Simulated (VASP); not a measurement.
GaN: G0W0 quasiparticle levels with PBE

The system is GaN.

```
Ga N
1.0
     0.00000    2.10852    2.10852
     2.10852    0.00000    2.10852
     2.10852    2.10852    0.00000
Ga N
1 1
Direct
  0.00000 0.00000 0.00000
  0.50000 0.50000 0.50000
```

| Item | Value |
| --- | --- |
| Program | VASP 6.6.1 |
| Task | G0W0 quasiparticle levels |
| Functional | PBE |
| Potentials or basis | VASP PAW PBE potentials, release 64 (Ga_d_GW, N_GW) |
| Cutoff | 500 eV |
| k mesh | 4 × 4 × 4 |
| Occupations | gaussian, width 0.01 eV |
| Spin | no spin polarisation |
| Dipole correction | no |
| GW scheme | G0W0 |
| GW iterations | 1 |
| Cutoff of the response function | 80 |
| Frequency points | 48 |
| Empty bands | 60 |
| Further INCAR settings | ALGO = EVGW0; EDIFF = 1e-08; NBANDS = 69 |

| Quantity | Value |
| --- | --- |
| Band gap on the k mesh, mean-field level | 0.72 eV, indirect (least direct gap 2.80 eV) |
| Quasiparticle gap | 1.53 eV |
| Least direct quasiparticle gap | 3.64 eV |

Mean-field levels at points of the mesh, in eV from the valence-band top:
```
           k point  band 6  band 7  band 8  band 9  band 10  band 11  band 12  band 13
(0.00, 0.00, 0.00)  -13.91   -0.34   -0.34   -0.34     2.46    14.75    14.75    14.75
(0.50, 0.00, 0.00)  -13.78   -8.19    0.00    0.00     4.84     9.22     9.22     9.66
(0.50, 0.50, 0.00)  -10.89   -7.05   -2.91   -2.91     0.72     7.91    12.17    14.72
```

Wall time 35 s on 1 thread of Intel Xeon 6975P-C (shared host), peak memory 0.18 GiB.

Caveat: the k points lie up to 0.65 Å⁻¹ apart; screening cutoff and mesh are small and nothing is extrapolated, so the quasiparticle values aren't converged. A k mesh can miss the band edges.

Checking the settings:

There is a warning in the output of the VASP run above:

```
Automatic setting of frequency mesh for GW failed. Frequency mesh
properly not suitable for determining QP energies. Consider
increasing number of kpoints.
```

The frequency grid, with NOMEGA = 48 and OMEGAMAX left to VASP, is too coarse for a Kohn–Sham gap of 0.72 eV. The warning speaks of k-points, but it appears when OMEGAMAX/NOMEGA is more than about half the Kohn–Sham gap, and a denser frequency grid ends it on the same k mesh.

So the calculation was run again with these lines in the INCAR, and nothing else changed:

```
NOMEGA = 96
OMEGAMAX = 30
```

The warning no longer appears. A third run, with NOMEGA = 192, tests whether that is enough.

|  | first run | second run | third run |
| --- | --- | --- | --- |
| quasiparticle gap (eV) | 1.53 | 1.55 | 1.53 |
| least direct quasiparticle gap (eV) | 3.64 | 3.62 | 3.61 |

Here the coarse grid did little harm: the three values of the gap lie within 0.02 eV, and those of the direct gap within 0.03 eV. That could only be known by checking. The k mesh, the bands and the response cutoff are unchanged, so this says nothing about their convergence.

All runs used VASP 6.6.1, the later ones in a build with local bug fixes that don't change this comparison. The second took 48 s on one core of an Intel Xeon Platinum 8375C, on a shared host.

The calculation was started with:

```sh
cat potpaw_PBE.64/Ga_d_GW/POTCAR potpaw_PBE.64/N_GW/POTCAR > POTCAR
cp INCAR.step1 INCAR
mpirun -np 1 vasp_std > vasp.out
cp INCAR.step2 INCAR
mpirun -np 1 vasp_std > vasp.out
cp INCAR.step3 INCAR
mpirun -np 1 vasp_std > vasp.out
```
